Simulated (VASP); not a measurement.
## MeOH on the (1 1 1) face of TaN

Does MeOH stick to the (1 1 1) face of TaN, and does it stay whole? The molecule starts over a bridge site, inverted. The start is a cell from a database of measured crystal structures.

Calculated with VASP 6.6.1; PBE; plane waves and PAW (Ta_pv, N), in the first sound run; inputs show where later runs differ.

## (1) Starting point

The cell holds 24 atoms: 12 Ta and 12 N. Cell: a = 6.163 Å, b = 6.163 Å, c = 26.980 Å, α = 90.0°, β = 90.0°, γ = 120.0°. It derives from TaN. the (1 1 1) slab of TaN, cut from the database cell. Vacuum lies along c.

## (2) Surface relaxation

The free atoms relax, while those held by selective dynamics keep their cut positions.

INCAR

```
SYSTEM = TaN
PREC = Normal
ENCUT = 400
EDIFF = 1E-05
NELM = 120
ISMEAR = 0
SIGMA = 0.05
LREAL = Auto
ALGO = Fast
GGA = PE
NBANDS = 120
LORBIT = 11
LWAVE = .FALSE.
LCHARG = .FALSE.
IBRION = 2
NSW = 40
ISIF = 2
EDIFFG = -0.03
POTIM = 0.4
MAXMIX = 40
IDIPOL = 3
LDIPOL = .TRUE.
DIPOL = 0.5 0.5 0.43
```

POSCAR

```
TaN
1.0
    6.1631427048      0.0000000000      0.0000000000
   -3.0815713524      5.3374381495      0.0000000000
    0.0000000000      0.0000000000     26.9804311828
Ta N
12 12
Selective dynamics
Direct
    0.1666666700      0.3333333300      0.3131899500  F F F
    0.1666666700      0.8333333300      0.3131899500  F F F
    0.6666666700      0.3333333300      0.3131899500  F F F
    0.6666666700      0.8333333300      0.3131899500  F F F
    0.5000000000      0.5000000000      0.4064461500  F F F
    0.5000000000      0.0000000000      0.4064461500  F F F
    0.0000000000      0.5000000000      0.4064461500  F F F
    0.0000000000      0.0000000000      0.4064461500  F F F
    0.8333333300      0.6666666700      0.4997023500  T T T
    0.8333333300      0.1666666700      0.4997023500  T T T
    0.3333333300      0.6666666700      0.4997023500  T T T
    0.3333333300      0.1666666700      0.4997023500  T T T
    0.3333333300      0.1666666700      0.3598180500  F F F
    0.3333333300      0.6666666700      0.3598180500  F F F
    0.8333333300      0.1666666700      0.3598180500  F F F
    0.8333333300      0.6666666700      0.3598180500  F F F
    0.6666666700      0.3333333300      0.4530742500  T T T
    0.6666666700      0.8333333300      0.4530742500  T T T
    0.1666666700      0.3333333300      0.4530742500  T T T
    0.1666666700      0.8333333300      0.4530742500  T T T
    0.0000000000      0.5000000000      0.5463304500  T T T
    0.0000000000      0.0000000000      0.5463304500  T T T
    0.5000000000      0.5000000000      0.5463304500  T T T
    0.5000000000      0.0000000000      0.5463304500  T T T
```

KPOINTS

```
Automatic mesh
0
Gamma
3 3 1
0 0 0
```

Potentials, in the order of the species: Ta_pv and N (PBE family, release 64).

Command:

```bash
$ export OMP_NUM_THREADS=5
$ mpirun -np 1 vasp_std
```

The runs that follow: potential and states of the slab; the free molecule; relaxing the adsorbed molecule; going on with the relaxation; potential and states with the molecule; putting the energies together; other level, slab with the molecule, functional PBE, disp D3(BJ); other level, clean slab, functional PBE, disp D3(BJ); other level, free molecule, functional PBE, disp D3(BJ); other level, slab with the molecule, functional RPBE, disp none; other level, clean slab, functional RPBE, disp none; other level, free molecule, functional RPBE, disp none; other level, slab with the molecule, functional optB86b-vdW, disp nonlocal; other level, clean slab, functional optB86b-vdW, disp nonlocal; other level, free molecule, functional optB86b-vdW, disp nonlocal; other level, slab with the molecule, functional r2SCAN, disp rVV10; the adsorption energy by level of theory.

Q: Predict the shortest molecule-surface distance.

MeOH binds by 0.18 eV, with H-N at 2.77 Å as the closest contact, and the energy to take an electron out through the upper face rises by 0.10 eV. At the end the adsorbate's closest contact with the slab is H-N at 2.77 Å, 1.51 Å to the side of the slab's atom, and its lowest atom lies 2.24 Å above the highest atom of the slab. The most stretched bond, C-H, goes from 1.10 Å in the free molecule to 1.11 Å, so the molecule stays whole. The closest contact is 2.71 times the sum of the covalent radii, too long for a chemical bond.

* adsorption energy: -0.179 eV
* shortest molecule-surface distance: 2.77 Å
* nearest pair: H-N
* highest filled level below the vacuum, with the molecule: 5.55 eV
* change of that level's depth: 0.0989 eV

All runs with the molecule are without spin. The energy includes any attraction or repulsion between the molecule and its images. The functional lacks long-range dispersion, so weak binding is likely underestimated. The energy holds no zero-point or thermal part and belongs to this coverage, this thin slab and the geometry reached, which no test shows to be a minimum. Spin-orbit coupling is left out, which matters for the heavy elements here. The cell in the plane was kept as given and was not relaxed here. LASPH is on in the runs with optB86b-vdW and r2SCAN and off in those with PBE and RPBE, so these rows differ in more than the functional.

Measured cost of this study's runs, whether or not they are used above (VASP, cutoff 400 eV), all on 1 × NVIDIA H100 80GB HBM3 (shared with other runs) with 1 MPI rank × 5 threads of AMD EPYC 7R13 (Zen 3), shared host:

| run | level | formula | atoms | k-mesh | runs | wall time |
| --- | --- | --- | --- | --- | --- | --- |
| relaxation of atoms | PBE | TaN; H4CO; Ta12H4CN12O | 6 to 30 | 1×1×1 to 3×3×1 | 3 | 66 s to 8.6 min each |
| SCF and DOS | PBE | TaN; Ta12H4CN12O | 24 to 30 | 3×3×1 | 2 | 2.4 to 3.2 min each |
| SCF | PBE+D3(BJ) | Ta12H4CN12O; TaN; H4CO | 6 to 30 | 1×1×1 to 3×3×1 | 3 | 13 s to 2.8 min each |
| SCF | RPBE | Ta12H4CN12O; TaN; H4CO | 6 to 30 | 1×1×1 to 3×3×1 | 3 | 13 s to 2.9 min each |
| SCF | optB86b-vdW | Ta12H4CN12O; TaN; H4CO | 6 to 30 | 1×1×1 to 3×3×1 | 3 | 23 s to 3.5 min each |
| SCF | r2SCAN+rVV10 | Ta12H4CN12O | 30 | 3×3×1 | 1 | 6.7 min |

Unfinished runs aren't counted, among them the first leg of a relaxation that had to be continued: 56 min for Ta12H4CN12O.

[Lines on the potential files, build, host, timing and source positions are cut from VASP's logs without a mark.]

[Logs are printed without paths, hosts, clocks, repeated set-up lines and the standing remarks that a program may print on its own settings, such as how far it seeks lower states.]

[Hosts, paths, dates, database ids (printed as entryN), source tags and the programs' standing remarks are cut or masked in the printed files.]

[Runs that stopped without an error message from VASP are left out.]

[In band tables of VASP the shares of atoms and orbitals are scaled to a sum of 1 inside the atoms' spheres.]
